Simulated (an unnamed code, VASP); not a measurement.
# Cross-check of Te2Pt between VASP and the unnamed code

Wanted: the spread between two codes on one cell, functional and k mesh. The cell is taken from a series of runs on this material, whose earlier steps may have relaxed, scaled, displaced or heated it; both programs get it as it stands.

Program: the unnamed code. Level of theory: plane waves, with VASP 6.6.1 beside it; LDA. Results are calculated unless marked as measured.

## (1) Starting point

The cell holds 3 atoms: 1 Pt and 2 Te. Its edges and angles: a = 3.937 Å, b = 3.879 Å, c = 30.424 Å, α = 90.0°, β = 90.0°, γ = 120.5°. Vacuum lies along c.

Structure file:

```cif
data_structure
_symmetry_space_group_name_H-M 'P 1'
_symmetry_Int_Tables_number 1
_cell_length_a 3.9375
_cell_length_b 3.8786
_cell_length_c 30.4240
_cell_angle_alpha 90.000
_cell_angle_beta 90.000
_cell_angle_gamma 120.504
_cell_volume 400.33
loop_
_atom_site_label
_atom_site_type_symbol
_atom_site_fract_x
_atom_site_fract_y
_atom_site_fract_z
_atom_site_occupancy
Pt1 Pt 0.00000 0.00000 0.32869 1
Te2 Te 0.33568 0.67136 0.37456 1
Te3 Te 0.66432 0.32864 0.28282 1
```

## (2) VASP: zone-centre phonons, LDA

Second derivatives magnify differences that forces hide, and they need a tight electronic threshold.

Lines of VASP's logs that name or quote its potential files are left out.

Contents of INCAR:

```
SYSTEM = Te2Pt
PREC = Accurate
ENCUT = 500
EDIFF = 1E-08
NELM = 120
ISMEAR = 0
SIGMA = 0.01
LREAL = .FALSE.
ALGO = Normal
GGA = CA
NBANDS = 17
LASPH = .TRUE.
LORBIT = 11
LWAVE = .FALSE.
LCHARG = .FALSE.
ISIF = 2
LDIPOL = .TRUE.
IDIPOL = 3
DIPOL = 0.5 0.5 0.329
LVHAR = .TRUE.
IBRION = 8
GGA_COMPAT = .FALSE.
EFERMI = MIDGAP
NELMDL = -8
KPAR = 2
```

Contents of POSCAR:

```
Te2Pt
1.0
    3.9374991884      0.0000000000      0.0000000000
   -1.9687495942      3.3417748381      0.0000000000
    0.0000000000      0.0000000000     30.4240000000
Pt Te
1 2
Direct
    0.0000000000      0.0000000000      0.3286878780
    0.3356777881      0.6713555762      0.3745583402
    0.6643222119      0.3286444238      0.2828174158
```

Contents of KPOINTS:

```
Automatic mesh
0
Gamma
9 9 1
0 0 0
```

PAW data sets: Pt and Te (LDA family, release 64).

Started as:

```bash
$ mpirun -np 2 vasp_std
```

Numbers of over 12 decimals in the logs are rounded to 6 here.

What it wrote:

```text
[banner, memory and clock lines left out]
running    2 mpi-ranks, on    1 nodes
 distrk:  each k-point on    1 cores,    2 groups
 distr:  one band on    1 cores,    1 groups

 POSCAR found type information on POSCAR PtTe
 POSCAR found :  2 types and       3 ions
 LDA part: xc-table for (Slater(with rela. corr.)+CA(PZ))
 , standard interpolation
 POSCAR, INCAR and KPOINTS ok, starting setup
 FFT: planning ... GRIDC
 FFT: planning ... GRID_SOFT
 FFT: planning ... GRID
 WAVECAR not read
 entering main loop
       N       E                     dE             d eps       ncg     rms          rms(c)
DAV:   1     0.163591676016E+03    0.16359E+03   -0.63121E+03   850   0.858E+02
DAV:   2     0.254968659961E+01   -0.16104E+03   -0.15168E+03  1369   0.148E+02
DAV:   3    -0.161759145199E+02   -0.18726E+02   -0.18599E+02  1045   0.634E+01
DAV:   4    -0.165433256899E+02   -0.36741E+00   -0.36704E+00  1280   0.105E+01
DAV:   5    -0.165489623838E+02   -0.56367E-02   -0.56365E-02  1338   0.122E+00
DAV:   6    -0.165490470135E+02   -0.84630E-04   -0.84630E-04  1297   0.107E-01
DAV:   7    -0.165490499930E+02   -0.29795E-05   -0.29794E-05  1358   0.180E-02
DAV:   8    -0.165490500824E+02   -0.89374E-07   -0.89346E-07  1313   0.228E-03    0.131E+01
DAV:   9    -0.161150927395E+02    0.43396E+00   -0.25477E+00   866   0.139E+01    0.791E+00
DAV:  10    -0.160334234231E+02    0.81669E-01   -0.10335E+00   981   0.930E+00    0.299E+00
DAV:  11    -0.159549150713E+02    0.78508E-01   -0.15801E-01  1086   0.390E+00    0.726E-01
DAV:  12    -0.159524695899E+02    0.24455E-02   -0.44488E-02  1059   0.154E+00    0.312E-01
DAV:  13    -0.159524264004E+02    0.43189E-04   -0.19217E-03  1140   0.323E-01    0.309E-01
DAV:  14    -0.159525186705E+02   -0.92270E-04   -0.14756E-04  1036   0.739E-02    0.985E-02
[...]
DAV:  25    -0.159526898855E+02   -0.18222E-06   -0.51000E-09   950   0.490E-04    0.560E-04
DAV:  26    -0.159526899968E+02   -0.11132E-06   -0.78952E-10   979   0.223E-04    0.203E-04
DAV:  27    -0.159526902876E+02   -0.29076E-06   -0.24922E-09   840   0.246E-04    0.278E-04
DAV:  28    -0.159526903548E+02   -0.67169E-07   -0.20413E-10   901   0.869E-05    0.214E-04
DAV:  29    -0.159526904246E+02   -0.69865E-07    0.51054E-11   874   0.719E-05    0.539E-05
DAV:  30    -0.159526904412E+02   -0.16585E-07    0.28885E-10   926   0.504E-05    0.530E-05
DAV:  31    -0.159526904530E+02   -0.11791E-07    0.28791E-10   760   0.471E-05    0.637E-06
DAV:  32    -0.159526904574E+02   -0.43565E-08    0.32775E-10   845   0.167E-05
   1 F= -.15952690E+02 E0= -.15952690E+02  d E =0.000000E+00
 Linear response reoptimize wavefunctions to high precision
DAV:   1    -0.159526904596E+02   -0.21992E-08    0.34168E-10   840   0.809E-06
DAV:   2    -0.159526904595E+02    0.60936E-10    0.34530E-10   790   0.234E-06
 Linear response DOF=           6
 Linear response progress:
  Degree of freedom:   1/  6
       N       E                     dE             d eps       ncg     rms          rms(c)
RMM:   1    -0.256059370682E+00   -0.25606E+00   -0.25012E-01  1537   0.331E+00
RMM:   2    -0.251088122931E+00    0.49712E-02   -0.67121E-03  1294   0.487E-01    0.191E-01
RMM:   3    -0.251006528705E+00    0.81594E-04   -0.36192E-04  1313   0.120E-01    0.114E-01
RMM:   4    -0.251498481589E+00   -0.49195E-03   -0.58502E-04  1358   0.132E-01    0.188E-02
RMM:   5    -0.251447947505E+00    0.50534E-04   -0.39328E-05  1367   0.386E-02    0.808E-03
RMM:   6    -0.251450362514E+00   -0.24150E-05   -0.37097E-06  1427   0.109E-02    0.219E-03
RMM:   7    -0.251438221460E+00    0.12141E-04   -0.52467E-07  1461   0.389E-03    0.154E-03
RMM:   8    -0.251429553535E+00    0.86679E-05   -0.12324E-07  1457   0.190E-03    0.366E-04
RMM:   9    -0.251427169316E+00    0.23842E-05   -0.13070E-08  1499   0.632E-04    0.223E-04
RMM:  10    -0.251427772672E+00   -0.60336E-06   -0.22251E-08  1482   0.343E-04    0.506E-05
RMM:  11    -0.251428108627E+00   -0.33596E-06   -0.26649E-08  1556   0.921E-05    0.128E-05
RMM:  12    -0.251428250335E+00   -0.14171E-06   -0.55196E-08  1514   0.247E-05    0.518E-06
RMM:  13    -0.251428253854E+00   -0.35192E-08    0.18500E-10  1518   0.149E-05    0.339E-06
 first order change of Fermi-energy   0.11251E-02
 force on displaced ion       1 direction 1 : -14.511   0.000   0.000
 Linear response progress:
  Degree of freedom:   2/  6
       N       E                     dE             d eps       ncg     rms          rms(c)
RMM:   1    -0.255741852646E+00   -0.25574E+00   -0.24905E-01  1553   0.331E+00
RMM:   2    -0.250947090986E+00    0.47948E-02   -0.67916E-03  1301   0.490E-01    0.191E-01
RMM:   3    -0.250865084874E+00    0.82006E-04   -0.37603E-04  1320   0.122E-01    0.114E-01
RMM:   4    -0.251372042830E+00   -0.50696E-03   -0.60572E-04  1385   0.134E-01    0.193E-02
RMM:   5    -0.251328335474E+00    0.43707E-04   -0.37634E-05  1422   0.375E-02    0.902E-03
RMM:   6    -0.251321320411E+00    0.70151E-05   -0.82333E-06  1461   0.147E-02    0.364E-03
RMM:   7    -0.251321553754E+00   -0.23334E-06   -0.14517E-06  1466   0.603E-03    0.183E-03
RMM:   8    -0.251311734585E+00    0.98192E-05   -0.31760E-08  1491   0.112E-03    0.101E-03
RMM:   9    -0.251303154346E+00    0.85802E-05   -0.60832E-08  1481   0.129E-03    0.116E-04
[...]
RMM:   6    -0.275120876543E+00   -0.10422E-03   -0.15359E-05  1503   0.211E-02    0.284E-02
RMM:   7    -0.275301344793E+00   -0.18047E-03   -0.22350E-05  1505   0.184E-02    0.628E-03
RMM:   8    -0.275310709915E+00   -0.93651E-05   -0.61915E-07  1533   0.383E-03    0.446E-03
RMM:   9    -0.275368614456E+00   -0.57905E-04   -0.75322E-06  1495   0.768E-03    0.228E-03
RMM:  10    -0.275389719675E+00   -0.21105E-04   -0.68823E-07  1535   0.252E-03    0.109E-03
RMM:  11    -0.275416877794E+00   -0.27158E-04   -0.16068E-06  1530   0.262E-03    0.598E-04
RMM:  12    -0.275422009483E+00   -0.51317E-05   -0.37226E-07  1587   0.102E-03    0.371E-04
RMM:  13    -0.275421790807E+00    0.21868E-06   -0.45759E-07  1573   0.783E-04    0.280E-04
RMM:  14    -0.275421086774E+00    0.70403E-06   -0.74798E-08  1634   0.658E-04    0.113E-04
[...]
RMM:  19    -0.275417086170E+00    0.33988E-06    0.18072E-08  1589   0.453E-05    0.417E-06
RMM:  20    -0.275417056340E+00    0.29831E-07    0.49264E-08  1508   0.158E-05    0.226E-06
RMM:  21    -0.275417074516E+00   -0.18176E-07    0.40840E-09  1366   0.104E-05    0.885E-07
RMM:  22    -0.275417107376E+00   -0.32860E-07   -0.41965E-09  1324   0.628E-06    0.748E-07
RMM:  23    -0.275417167537E+00   -0.60161E-07   -0.43226E-09  1336   0.583E-06    0.729E-07
RMM:  24    -0.275417205879E+00   -0.38343E-07    0.19422E-09  1198   0.492E-06    0.327E-07
RMM:  25    -0.275417217527E+00   -0.11648E-07    0.54843E-09  1131   0.474E-06    0.166E-07
RMM:  26    -0.275417222538E+00   -0.50111E-08   -0.39434E-10  1113   0.455E-06    0.388E-08
 first order change of Fermi-energy   0.63735E-01
 force on displaced ion       1 direction 3 :   0.000  -0.202 -13.960
 Linear response progress:
  Degree of freedom:   4/  6
       N       E                     dE             d eps       ncg     rms          rms(c)
RMM:   1    -0.428858585808E-01   -0.42886E-01    0.34409E-02  3460   0.109E+00
RMM:   2    -0.424086895011E-01    0.47717E-03   -0.20839E-03  2306   0.236E-01    0.908E-02
RMM:   3    -0.423509018753E-01    0.57788E-04   -0.12144E-04  2299   0.620E-02    0.577E-02
RMM:   4    -0.422852834792E-01    0.65618E-04   -0.28487E-05  2395   0.296E-02    0.851E-03
RMM:   5    -0.422751136539E-01    0.10170E-04   -0.12306E-06  2476   0.722E-03    0.391E-03
RMM:   6    -0.422694992121E-01    0.56144E-05   -0.13295E-07  2464   0.258E-03    0.135E-03
RMM:   7    -0.422688673761E-01    0.63184E-06    0.56418E-08  2512   0.736E-04    0.589E-04
RMM:   8    -0.422686819789E-01    0.18540E-06   -0.61141E-08  2493   0.334E-04    0.218E-04
RMM:   9    -0.422685913471E-01    0.90632E-07    0.97655E-09  2511   0.123E-04    0.470E-05
RMM:  10    -0.422685811095E-01    0.10238E-07    0.78708E-09  2522   0.509E-05    0.882E-06
RMM:  11    -0.422685808769E-01    0.23259E-09    0.53889E-09  2576   0.158E-05    0.374E-06
 first order change of Fermi-energy  -0.83987E-03
 force on displaced ion       2 direction 1 :  -7.872  -0.000   0.001
 Linear response progress:
  Degree of freedom:   5/  6
       N       E                     dE             d eps       ncg     rms          rms(c)
RMM:   1    -0.426401699424E-01   -0.42640E-01    0.32112E-02  2106   0.109E+00
RMM:   2    -0.420699950232E-01    0.57017E-03   -0.21407E-03  1411   0.236E-01    0.897E-02
RMM:   3    -0.420094013879E-01    0.60594E-04   -0.11596E-04  1401   0.619E-02    0.569E-02
RMM:   4    -0.419444583635E-01    0.64943E-04   -0.28655E-05  1459   0.291E-02    0.889E-03
RMM:   5    -0.419342794543E-01    0.10179E-04   -0.31795E-06  1516   0.807E-03    0.408E-03
RMM:   6    -0.419308328880E-01    0.34466E-05    0.15102E-07  1504   0.316E-03    0.254E-03
RMM:   7    -0.419279464643E-01    0.28864E-05   -0.15734E-08  1516   0.150E-03    0.878E-04
RMM:   8    -0.419277572958E-01    0.18917E-06   -0.35848E-08  1538   0.587E-04    0.327E-04
RMM:   9    -0.419275670184E-01    0.19028E-06   -0.90915E-09  1555   0.158E-04    0.841E-05
RMM:  10    -0.419275307850E-01    0.36233E-07   -0.13520E-08  1538   0.569E-05    0.296E-05
RMM:  11    -0.419275267055E-01    0.40794E-08   -0.79795E-09  1538   0.329E-05    0.509E-06
 first order change of Fermi-energy   0.43379E+00
 force on displaced ion       2 direction 2 :   0.000  -8.058  -0.073
 Linear response progress:
  Degree of freedom:   6/  6
       N       E                     dE             d eps       ncg     rms          rms(c)
RMM:   1    -0.846926399386E-01   -0.84693E-01    0.11505E-02  2414   0.122E+00
RMM:   2    -0.754872523884E-01    0.92054E-02   -0.36399E-03  1498   0.345E-01    0.241E-01
RMM:   3    -0.731422464327E-01    0.23450E-02   -0.15798E-02  1578   0.442E-01    0.221E-01
[... 3 lines left out ...]
RMM:   7    -0.709867305363E-01   -0.88733E-04   -0.38868E-06  1527   0.857E-03    0.340E-03
RMM:   8    -0.710143784547E-01   -0.27648E-04   -0.40089E-07  1548   0.333E-03    0.228E-03
RMM:   9    -0.710527185373E-01   -0.38340E-04   -0.10843E-06  1486   0.363E-03    0.142E-03
RMM:  10    -0.710985118259E-01   -0.45793E-04   -0.12583E-06  1516   0.316E-03    0.104E-03
RMM:  11    -0.711042438837E-01   -0.57321E-05   -0.31961E-08  1533   0.847E-04    0.687E-04
RMM:  12    -0.711313706267E-01   -0.27127E-04   -0.10593E-06  1584   0.192E-03    0.330E-04
RMM:  13    -0.711313434817E-01    0.27145E-07   -0.24309E-07  1579   0.385E-04    0.236E-04
RMM:  14    -0.711351477327E-01   -0.38043E-05   -0.10976E-06  1648   0.112E-03    0.143E-04
RMM:  15    -0.711351994186E-01   -0.51686E-07   -0.15667E-06  1588   0.140E-04    0.112E-04
RMM:  16    -0.711340809253E-01    0.11185E-05   -0.33888E-07  1663   0.254E-04    0.373E-05
RMM:  17    -0.711329400491E-01    0.11409E-05    0.13258E-07  1686   0.200E-04    0.560E-05
RMM:  18    -0.711323433121E-01    0.59674E-06   -0.88933E-08  1636   0.783E-05    0.201E-05
RMM:  19    -0.711319149459E-01    0.42837E-06   -0.24530E-07  1633   0.568E-05    0.137E-05
RMM:  20    -0.711318184686E-01    0.96477E-07   -0.17443E-08  1584   0.246E-05    0.457E-06
RMM:  21    -0.711318092437E-01    0.92249E-08    0.34500E-08  1384   0.982E-06    0.347E-06
 first order change of Fermi-energy  -0.11540E-02
 force on displaced ion       2 direction 3 :  -0.000  -0.079  -9.806
 Linear response finished
```

OUTCAR, selected parts (step 2):

```text
ion  position               nearest neighbor table
   1  0.000  0.000  0.329-   2 2.64   3 2.64   3 2.65   2 2.65   2 2.65   3 2.65
   2  0.336  0.671  0.375-   1 2.64   1 2.65   1 2.65   3 3.55   3 3.60   3 3.60
   3  0.664  0.329  0.283-   1 2.64   1 2.65   1 2.65   2 3.55   2 3.60   2 3.60

  LATTYP: Found a base centered orthorhombic cell.
 ALAT       =     3.9374991884
 B/A-ratio  =     1.6974097914
 C/A-ratio  =     7.7267317514

 Subroutine GETGRP returns: Found  4 space group operations
 (whereof  2 operations were pure point group operations)

The static configuration has the point symmetry C_1h.
 The point group associated with its full space group is C_2h.

 Found     25 irreducible k-points:

   k-points           NKPTS =     25   k-points in BZ     NKDIM =     25   number of bands    NBANDS=     17

   dimension x,y,z NGX =    30 NGY =   28 NGZ =  224
   dimension x,y,z NGXF=    60 NGYF=   56 NGZF=  448

   ENCUT  =  500.0 eV  36.75 Ry    6.06 a.u.   7.18  7.07 55.47*2*pi/ulx,y,z

   NELECT =      22.0000    total number of electrons

 k-points in reciprocal lattice and weights: Automatic mesh
   0.00000000  0.00000000  0.00000000       0.012
   0.11111111 -0.00000000  0.00000000       0.049
   0.22222222 -0.00000000  0.00000000       0.049
   0.33333333 -0.00000000  0.00000000       0.049
   0.44444444 -0.00000000  0.00000000       0.049
   0.00000000  0.11111111  0.00000000       0.025
   0.11111111  0.11111111  0.00000000       0.049
   0.22222222  0.11111111  0.00000000       0.049
   0.33333333  0.11111111  0.00000000       0.049
[...]
0.00000000  0.44444444  0.00000000       0.025
   0.11111111  0.44444444  0.00000000       0.025

 dipolmoment           0.000000      0.000000     -0.000000 electrons x Angstroem

 average (electrostatic) potential at core
       1 -77.1910       2 -97.8585       3 -97.8585

  Total        0.4681005      1.2852990      0.0944559      0.0000000     -0.0010734      0.0000000
  in kB        1.8734225      5.1439978      0.3780297      0.0000000     -0.0042961      0.0000000
  external PRESSURE =       2.4651500 kB  Pullay stress =       0.0000000 kB

  energy-cutoff  :      500.00
  volume of cell :      400.33
      direct lattice vectors                 reciprocal lattice vectors
     3.937499188  0.000000000  0.000000000     0.253968306  0.149621092  0.000000000
    -1.968749594  3.341774838  0.000000000     0.000000000  0.299242184  0.000000000
     0.000000000  0.000000000 30.424000000     0.000000000  0.000000000  0.032868788

 POSITION                                       TOTAL-FORCE (eV/Angst)
 -----------------------------------------------------------------------------------
      0.00000      0.00000     10.00000         0.000000      0.000000      0.000000
      0.00000      2.24352     11.39556        -0.000000     -0.000510      0.039180
      1.96875      1.09826      8.60444         0.000000      0.000510     -0.039180
 -----------------------------------------------------------------------------------
    total drift:                               -0.000000     -0.000002     -0.000009

 Eigenvectors and eigenvalues of the dynamical matrix
 ----------------------------------------------------

   1 f  =    5.749653 THz    36.126136 2PiTHz  191.787785 cm-1    23.778644 meV
             X         Y         Z           dx          dy          dz
      0.000000  0.000000 10.000000     0.000000    0.711180    0.243702
      0.000000  2.243519 11.395563    -0.000000   -0.439577   -0.155524
      1.968750  1.098256  8.604437    -0.000000   -0.439577   -0.155524

   2 f  =    5.663804 THz    35.586729 2PiTHz  188.924159 cm-1    23.423600 meV
             X         Y         Z           dx          dy          dz
      0.000000  0.000000 10.000000    -0.752822    0.000000    0.000000
      0.000000  2.243519 11.395563     0.465435   -0.000000   -0.000000
      1.968750  1.098256  8.604437     0.465435   -0.000000   -0.000000

   3 f  =    5.614646 THz    35.277859 2PiTHz  187.284420 cm-1    23.220298 meV
             X         Y         Z           dx          dy          dz
      0.000000  0.000000 10.000000    -0.000000    0.247173   -0.701870
      0.000000  2.243519 11.395563     0.000000   -0.152761    0.446997
      1.968750  1.098256  8.604437     0.000000   -0.152761    0.446997

   4 f  =    4.834564 THz    30.376458 2PiTHz  161.263680 cm-1    19.994139 meV
             X         Y         Z           dx          dy          dz
      0.000000  0.000000 10.000000    -0.000000   -0.000000   -0.000000
      0.000000  2.243519 11.395563     0.000000    0.008012    0.707061
      1.968750  1.098256  8.604437    -0.000000   -0.008012   -0.707061

   5 f  =    4.076718 THz    25.614776 2PiTHz  135.984681 cm-1    16.859944 meV
             X         Y         Z           dx          dy          dz
      0.000000  0.000000 10.000000     0.000000   -0.000000   -0.000000
      0.000000  2.243519 11.395563    -0.000000    0.707061   -0.008012
      1.968750  1.098256  8.604437     0.000000   -0.707061    0.008012

   6 f  =    4.031843 THz    25.332818 2PiTHz  134.487812 cm-1    16.674356 meV
             X         Y         Z           dx          dy          dz
      0.000000  0.000000 10.000000     0.000000   -0.000000    0.000000
      0.000000  2.243519 11.395563     0.707107    0.000000   -0.000000
      1.968750  1.098256  8.604437    -0.707107   -0.000000    0.000000

   7 f/i=    0.000103 THz     0.000645 2PiTHz    0.003427 cm-1     0.000425 meV
             X         Y         Z           dx          dy          dz
      0.000000  0.000000 10.000000     0.658225    0.000000   -0.000000
      0.000000  2.243519 11.395563     0.532325    0.000000   -0.000000
      1.968750  1.098256  8.604437     0.532325    0.000000   -0.000000

   8 f/i=    0.000660 THz     0.004149 2PiTHz    0.022024 cm-1     0.002731 meV
             X         Y         Z           dx          dy          dz
      0.000000  0.000000 10.000000    -0.000000    0.658124   -0.000520
      0.000000  2.243519 11.395563    -0.000000    0.532387   -0.000425
      1.968750  1.098256  8.604437    -0.000000    0.532387   -0.000425

   9 f/i=    0.083658 THz     0.525638 2PiTHz    2.790526 cm-1     0.345981 meV
             X         Y         Z           dx          dy          dz
      0.000000  0.000000 10.000000    -0.000000   -0.000761   -0.669318
      0.000000  2.243519 11.395563    -0.000000   -0.000276   -0.525363
      1.968750  1.098256  8.604437    -0.000000   -0.000276   -0.525363

 ELASTIC MODULI CONTR FROM IONIC RELAXATION (kBar)
 Direction    XX          YY          ZZ          XY          YZ          ZX
 --------------------------------------------------------------------------------
 XX        -152.8463    -78.5194   -150.0331      0.0000     69.2055     -0.0000
 YY         -78.5194   -165.0215   -151.7586      0.0000    -79.1305     -0.0000
 ZZ        -150.0331   -151.7586   -192.0065      0.0000     -0.7613     -0.0000
 XY           0.0000      0.0000      0.0000    -40.9057      0.0000     69.3296
 YZ          69.2055    -79.1305     -0.7613      0.0000   -136.8169     -0.0000
 ZX          -0.0000     -0.0000     -0.0000     69.3296     -0.0000   -117.5043
 --------------------------------------------------------------------------------

 vacuum level on the upper side and lower side of the slab         2.407         2.407
```

The gap is read on the k-mesh alone, so it is an upper bound where the band edges lie off the mesh. Energies printed during the response cycles are not total energies of the cell.

## Rerun: the dipole correction in a response run

The input of VASP's phonon run in step 2 combines linear response (IBRION = 8) with the dipole correction (LDIPOL). VASP doesn't warn of that, but in this version the combination can spoil the modes that move atoms along the normal.

The rerun leaves the dipole correction out. Changes to INCAR:

```diff
-LDIPOL = .TRUE.
-IDIPOL = 3
-DIPOL = 0.5 0.5 0.329
-LVHAR = .TRUE.
-KPAR = 2
+KPAR = 4
```

KPAR shares the k points among the ranks. The runs of the test:

| run | LDIPOL |
| --- | --- |
| first run | on |
| rerun | off |
| finite displacements | on |

The modes in cm⁻¹, with imaginary ones negative and each column sorted, so that a row need not be the same vibration throughout:

| no. | first run | rerun | finite displacements |
| --- | --- | --- | --- |
| 1 | -2.8 | 0.0 | 0.0 |
| 2 | 0.0 | 0.0 | 0.0 |
| 3 | 0.0 | 0.0 | 0.0 |
| 4 | 134.5 | 134.5 | 134.5 |
| 5 | 136.0 | 136.0 | 136.0 |
| 6 | 161.3 | 161.2 | 161.2 |
| 7 | 187.3 | 187.4 | 187.4 |
| 8 | 188.9 | 188.9 | 189.0 |
| 9 | 191.8 | 191.8 | 191.8 |

Finite displacements (IBRION = 6) are an independent check, and do work with the dipole correction. Row by row, the rerun and that check differ by at most 0.1 cm⁻¹. The first run was on 2 MPI ranks of Intel Xeon Platinum 8488C (Sapphire Rapids), shared host. The new runs used another build of VASP 6.6.1, on 4 MPI ranks of AMD EPYC (Zen 3) in a virtual machine, shared host.

Row by row, the first run and the rerun differ by at most 2.8 cm⁻¹. The other numbers above are still those of the first settings.

(Part 1 of 2 ends here.)

[Lines on the potential files, build, host, timing and source positions are cut from VASP's logs without a mark.]

[Logs are printed without paths, hosts, clocks, repeated set-up lines and the standing remarks that a program may print on its own settings, such as how far it seeks lower states.]

[Hosts, paths, dates, database ids (printed as entryN), source tags and the programs' standing remarks are cut or masked in the printed files.]

[VASP runs that did not converge can be left out without a line of their own.]
